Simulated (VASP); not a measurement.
# Ru (P6_3/mmc) in VASP: notebook, part 2 of 3

VASP 6.6.1.

### 4 Vibrations by perturbation theory, LDA (13.37 Å³/atom)

This run uses another cell than the first one, of 13.37 Å³/atom.

INCAR

```
PREC = Accurate
ENCUT = 520
EDIFF = 1E-8
ISMEAR = -1
SIGMA = 0.15
LREAL = F
LASPH = T
NELM = 100
ALGO = Normal
ISIF = 2
LWAVE = F
LCHARG = F
GGA = CA
IBRION = 8
NSW = 1
```

KPOINTS

```
regular mesh
0
Gamma
  18 18 10
```

POSCAR

```
Ru
1.0
    2.6943884920      0.0000000000      0.0000000000
   -1.3471942460      2.3334088818      0.0000000000
    0.0000000000      0.0000000000      4.2517265189
Ru
2
Direct
    0.3333333333      0.6666666667      0.2500000000
    0.6666666667      0.3333333333      0.7500000000
```

Potentials or basis: VASP PAW LDA potentials, release 64 (Ru_pv).

Run with:

```console
$ cat potpaw_LDA.64/Ru_pv/POTCAR > POTCAR
$ mpirun -np 1 vasp_std > vasp.out
```

OUTCAR:

```text
PREC = Accurate
   ENCUT = 520
   EDIFF = 1E-8
   ISMEAR = -1
   LREAL = F
   LASPH = T
   NELM = 100
   ISIF = 2
   GGA = CA
   IBRION = 8
   NSW = 1

 ion  position               nearest neighbor table
   1  0.333  0.667  0.250-   2 2.63   2 2.63   2 2.63   2 2.63   2 2.63   2 2.63
   2  0.667  0.333  0.750-   1 2.63   1 2.63   1 2.63   1 2.63   1 2.63   1 2.63

  LATTYP: Found a hexagonal cell.
 ALAT       =     2.6943884920
 C/A-ratio  =     1.5779931259

  Lattice vectors:

 A1 = (   2.6943884920,   0.0000000000,   0.0000000000)
 A2 = (  -1.3471942460,   2.3334088818,   0.0000000000)
 A3 = (   0.0000000000,   0.0000000000,   4.2517265189)

Analysis of symmetry for initial positions (statically):
=====================================================================
 Subroutine PRICEL returns:
 Original cell was already a primitive cell.

 Routine SETGRP: Setting up the symmetry group for a
 hexagonal supercell.

 Subroutine GETGRP returns: Found 24 space group operations
 (whereof 12 operations were pure point group operations)
 out of a pool of 24 trial point group operations.

The static configuration has the point symmetry D_3d.
 The point group associated with its full space group is D_6h.

Analysis of symmetry for dynamics (positions and initial velocities):
=====================================================================
 Subroutine PRICEL returns:
 Original cell was already a primitive cell.

 Routine SETGRP: Setting up the symmetry group for a
 hexagonal supercell.

[... 699 lines left out ...]

[... ionic steps 2 to 3 ...]

--------------------------------------- Ionic step        4  -------------------------------------------

------------------------ aborting loop because EDIFF is reached ----------------------------------------

[... ionic steps 5 to 5 ...]

--------------------------------------- Ionic step        6  -------------------------------------------

 Free energy of the ion-electron system (eV)
  ---------------------------------------------------
  ---------------------------------------------------
  free energy    TOTEN  =        -0.73316135 eV

  energy without entropy =       -0.73316135

------------------------ aborting loop because EDIFF is reached ----------------------------------------

 INTERNAL STRAIN TENSOR  FOR ION    1  DIRECTION 3   (eV/Angst):
 -----------------------------------------------------------------------------
    -0.06160  0.00000  0.00000
     0.00000 -0.06160  0.00000
    -0.00000  0.00000  0.12997

 INTERNAL STRAIN TENSOR FOR ION    2 for displacements in x,y,z  (eV/Angst):
          X           Y           Z          XY          YZ          ZX
  --------------------------------------------------------------------------------
  x    -0.00000     0.00000     0.00000     2.79453     0.00000     0.00000
  y     2.79453    -2.79453    -0.00000     0.00000     0.00000     0.00000
  z     0.00000     0.00000     0.00000     0.00000     0.00000     0.00000

 SECOND DERIVATIVES (NOT SYMMETRIZED)
 ------------------------------------
               1X          1Y          1Z          2X          2Y          2Z
  1X    -7.298285    0.000000    0.000000    7.298285    0.000000    0.000000
  1Y     0.000000   -7.298285    0.000000    0.000000    7.298285    0.000000
  1Z     0.000000    0.000000  -12.285355    0.000000   -0.000000   12.285355
  2X     7.298285    0.000000    0.000000   -7.298285    0.000000    0.000000
  2Y     0.000000    7.298285    0.000000    0.000000   -7.298285    0.000000
  2Z     0.000000   -0.000000   12.285355    0.000000    0.000000  -12.285355

 Eigenvectors and eigenvalues of the dynamical matrix
 ----------------------------------------------------

   1 f  =    7.708120 THz    48.431544 2PiTHz  257.115196 cm-1    31.878207 meV
             X         Y         Z           dx          dy          dz
     -0.000000  1.555606  1.062932     0.000000    0.000000   -0.707107
      1.347194  0.777803  3.188795     0.000000    0.000000    0.707107
[... 11 lines left out ...]
   4 f  =    0.000000 THz     0.000000 2PiTHz    0.000000 cm-1     0.000000 meV
             X         Y         Z           dx          dy          dz
     -0.000000  1.555606  1.062932     0.000000   -0.000000    0.707107
      1.347194  0.777803  3.188795     0.000000    0.000000    0.707107

   5 f/i=    0.000000 THz     0.000000 2PiTHz    0.000002 cm-1     0.000000 meV
             X         Y         Z           dx          dy          dz
     -0.000000  1.555606  1.062932    -0.670820    0.223607    0.000000
      1.347194  0.777803  3.188795    -0.670820    0.223607    0.000000

   6 f/i=    0.000000 THz     0.000001 2PiTHz    0.000003 cm-1     0.000000 meV
             X         Y         Z           dx          dy          dz
     -0.000000  1.555606  1.062932     0.223607    0.670820    0.000000
      1.347194  0.777803  3.188795     0.223607    0.670820    0.000000

--------------------------------------------------------------------------------------------------------

 ELASTIC MODULI CONTR FROM IONIC RELAXATION (kBar)
 Direction    XX          YY          ZZ          XY          YZ          ZX
 --------------------------------------------------------------------------------
 XX         -64.1343     64.1343      0.0000     -0.0000      0.0000      0.0000
 YY          64.1343    -64.1343     -0.0000      0.0000      0.0000      0.0000
 ZZ           0.0000     -0.0000     -0.0000      0.0000      0.0000      0.0000
 XY          -0.0000      0.0000      0.0000    -64.1343      0.0000      0.0000
 YZ           0.0000      0.0000      0.0000      0.0000      0.0000      0.0000
 ZX           0.0000      0.0000      0.0000      0.0000      0.0000      0.0000
 --------------------------------------------------------------------------------
```

OSZICAR:

```text
N       E                     dE             d eps       ncg     rms          rms(c)
DAV:   1     0.286669831852E+03    0.28667E+03   -0.18061E+04  8000   0.174E+03
DAV:   2    -0.159692724671E+02   -0.30264E+03   -0.29677E+03  8466   0.499E+02
DAV:   3    -0.228372451475E+02   -0.68680E+01   -0.66908E+01  8448   0.805E+01
DAV:   4    -0.229117526429E+02   -0.74507E-01   -0.74312E-01  9864   0.729E+00
[... 60 lines left out ...]
RMM:  19    -0.733161399054E+00    0.39173E-07   -0.83825E-07 12450   0.889E-05    0.297E-06
RMM:  20    -0.733161386789E+00    0.12265E-07   -0.69113E-07  9372   0.818E-05    0.404E-06
RMM:  21    -0.733161363804E+00    0.22985E-07   -0.42497E-07  8346   0.768E-05    0.447E-06
RMM:  22    -0.733161362118E+00    0.16860E-08   -0.34454E-07  8261   0.736E-05    0.430E-06
RMM:  23    -0.733161351898E+00    0.10220E-07   -0.20342E-07  9987   0.714E-05    0.429E-06
 Linear response finished
```

It took 13 min on 1 thread of Intel Xeon Platinum 8488C (Sapphire Rapids), shared host; peak memory 0.88 GiB.

What came out:

- Highest phonon frequency at Γ: 257 cm⁻¹

Phonon frequencies in cm⁻¹ (negative: imaginary):
```tsv
q point	frequencies
(0.000, 0.000, 0.000)	0 0 0 198 198 257
```

Caveat: the cell stands under pressure or tension, which shifts response properties.

### 5 Vibrations by perturbation theory, LDA

This run uses another cell than the first one, of 12.42 Å³/atom.

INCAR

```
SYSTEM = Ru
PREC     = Accurate       ! precision mode
ENCUT    = 520            ! plane-wave cutoff, eV
EDIFF    = 1E-8           ! SCF threshold, eV
ISMEAR   = -1             ! smearing method
SIGMA    = 0.15           ! smearing width, eV
LREAL    = .FALSE.        ! projectors in reciprocal space
LASPH    = .TRUE.         ! aspherical terms in the spheres
NELM     = 100            ! most SCF steps
ALGO     = Normal         ! electronic algorithm
ISIF     = 2              ! what is computed and relaxed
LWAVE    = .FALSE.        ! write WAVECAR
LCHARG   = .FALSE.        ! write CHGCAR
GGA      = CA             ! functional
NBANDS   = 21             ! bands
IBRION   = 8              ! ionic algorithm
NSW      = 1              ! ionic steps
```

KPOINTS

```
regular mesh
0
G
  18 18 10
  0 0 0
```

POSCAR

```
Ru
1.0
    2.6267045313      0.0000000000      0.0000000000
   -1.3133522656      2.2747928523      0.0000000000
    0.0000000000      0.0000000000      4.1582702571
Ru
2
Direct
    0.3333333333      0.6666666667      0.2500000000
    0.6666666667      0.3333333333      0.7500000000
```

Potentials or basis: VASP PAW LDA potentials, release 64 (Ru_pv).

Run with:

```console
$ cat potpaw_LDA.64/Ru_pv/POTCAR > POTCAR
$ mpirun -np 1 vasp_std > vasp.out
```

OUTCAR:

```text
SYSTEM = Ru
   PREC = Accurate
   ENCUT = 520
   EDIFF = 1E-8
   ISMEAR = -1
   LREAL = .FALSE.
   LASPH = .TRUE.
   NELM = 100
   ISIF = 2
   GGA = CA
   IBRION = 8
   NSW = 1

 ion  position               nearest neighbor table
   1  0.333  0.667  0.250-   2 2.57   2 2.57   2 2.57   2 2.57   2 2.57   2 2.57
   2  0.667  0.333  0.750-   1 2.57   1 2.57   1 2.57   1 2.57   1 2.57   1 2.57

  LATTYP: Found a hexagonal cell.
 ALAT       =     2.6267045313
 C/A-ratio  =     1.5830749928

  Lattice vectors:

 A1 = (   2.6267045313,   0.0000000000,   0.0000000000)
 A2 = (  -1.3133522656,   2.2747928523,   0.0000000000)
 A3 = (   0.0000000000,   0.0000000000,   4.1582702571)

Analysis of symmetry for initial positions (statically):
=====================================================================
 Subroutine PRICEL returns:
 Original cell was already a primitive cell.

 Routine SETGRP: Setting up the symmetry group for a
[... 817 lines left out ...]
  x     0.00000    -0.00000    -0.00000     4.25774     0.00000     0.00000
  y     4.25774    -4.25774     0.00000    -0.00000     0.00000     0.00000
  z    -0.00000     0.00000     0.00000     0.00000     0.00000     0.00000

 SECOND DERIVATIVES (NOT SYMMETRIZED)
 ------------------------------------
               1X          1Y          1Z          2X          2Y          2Z
  1X    -9.050100   -0.000000    0.000000    9.050100    0.000000    0.000000
  1Y    -0.000000   -9.050100    0.000000    0.000000    9.050100    0.000000
  1Z     0.000000    0.000000  -18.205221    0.000000    0.000000   18.205221
  2X     9.050100    0.000000    0.000000   -9.050100   -0.000000    0.000000
  2Y     0.000000    9.050100    0.000000   -0.000000   -9.050100    0.000000
  2Z     0.000000    0.000000   18.205221    0.000000    0.000000  -18.205221

 Eigenvectors and eigenvalues of the dynamical matrix
 ----------------------------------------------------

   1 f  =    9.383235 THz    58.956601 2PiTHz  312.991013 cm-1    38.805922 meV
             X         Y         Z           dx          dy          dz
     -0.000000  1.516529  1.039568     0.000000    0.000000    0.707107
      1.313352  0.758264  3.118703     0.000000   -0.000000   -0.707107
[... 11 lines left out ...]
   4 f  =    0.000000 THz     0.000000 2PiTHz    0.000002 cm-1     0.000000 meV
             X         Y         Z           dx          dy          dz
     -0.000000  1.516529  1.039568     0.676526   -0.202541    0.035914
      1.313352  0.758264  3.118703     0.676526   -0.202541    0.035914

   5 f/i=    0.000000 THz     0.000000 2PiTHz    0.000002 cm-1     0.000000 meV
             X         Y         Z           dx          dy          dz
     -0.000000  1.516529  1.039568    -0.205216   -0.656095    0.165606
      1.313352  0.758264  3.118703    -0.205216   -0.656095    0.165606

   6 f/i=    0.000000 THz     0.000001 2PiTHz    0.000005 cm-1     0.000001 meV
             X         Y         Z           dx          dy          dz
     -0.000000  1.516529  1.039568     0.014112    0.168867    0.686502
      1.313352  0.758264  3.118703     0.014112    0.168867    0.686502

--------------------------------------------------------------------------------------------------------

 ELASTIC MODULI CONTR FROM IONIC RELAXATION (kBar)
 Direction    XX          YY          ZZ          XY          YZ          ZX
 --------------------------------------------------------------------------------
 XX        -129.1666    129.1666     -0.0000     -0.0000      0.0000      0.0000
 YY         129.1666   -129.1666      0.0000     -0.0000      0.0000      0.0000
 ZZ          -0.0000      0.0000     -0.0000      0.0000      0.0000      0.0000
 XY          -0.0000     -0.0000      0.0000   -129.1666      0.0000      0.0000
 YZ           0.0000      0.0000      0.0000      0.0000      0.0000      0.0000
 ZX           0.0000      0.0000      0.0000      0.0000      0.0000      0.0000
 --------------------------------------------------------------------------------
```

stdout:

```text
POSCAR found type information on POSCAR Ru
 POSCAR found :  1 types and       2 ions
 scaLAPACK will be used
 LDA part: xc-table for (Slater(with rela. corr.)+CA(PZ))
 , standard interpolation
 POSCAR, INCAR and KPOINTS ok, starting setup
 FFT: planning ... GRIDC
 FFT: planning ... GRID_SOFT
 FFT: planning ... GRID
 WAVECAR not read
 entering main loop
 Linear response reoptimize wavefunctions to high precision
 Linear response DOF=           2
 Linear response progress:
 first order change of Fermi-energy  -0.30892E-05
 force on displaced ion       1 direction 1 :  -9.050   0.001   0.000
 Linear response progress:
 first order change of Fermi-energy   0.86513E-04
 force on displaced ion       1 direction 3 :   0.000   0.000 -18.205
 Linear response finished
```

Run time: 9.3 min. Hardware: 1 thread of Intel Xeon 6975P-C (Granite Rapids), shared host; peak memory 0.94 GiB.

What came out:

```
Highest phonon frequency at Γ : 313 cm⁻¹
```

Phonon frequencies in cm⁻¹ (negative: imaginary):
```
              q point        frequencies
(0.000, 0.000, 0.000)  0 0 0 221 221 313
```

Caveat: the cell stands under pressure or tension, which shifts response properties.

[end of part 2 of 3]

Refining the calculation:

The output of one of the VASP runs behind these results (Ru, LDA, 18×18×10 mesh) holds a warning:

```
Your highest band is occupied at some k-points! Unless you are
performing a calculation for an insulator or semiconductor, without
unoccupied bands, you have included TOO FEW BANDS!! Please increase
the parameter NBANDS in file INCAR to ensure that the highest band
is unoccupied at all k-points. It is always recommended to include
a few unoccupied bands to accelerate the convergence of
molecular-dynamics runs (even for insulators or semiconductors),
since the presence of unoccupied bands improves wavefunction
prediction and helps to suppress 'band-crossings'.
```

With 18 bands the highest one wasn't always empty. A run without an empty band can't tell whether further states should be occupied, and if they should, its results are off.

So the calculation was run again with this line in the INCAR, and nothing else changed:

```
NBANDS = 26
```

The warning no longer appears.

|  | first run | second run |
| --- | --- | --- |
| highest mode of the calculated cell (cm⁻¹) | 257 | 257 |

Here the values hardly move, which could only be known by checking.

Both runs used VASP 6.6.1, the later one in a build with local bug fixes. The second took 8.2 min on one core of an Intel Xeon 6975P-C, on a shared host.
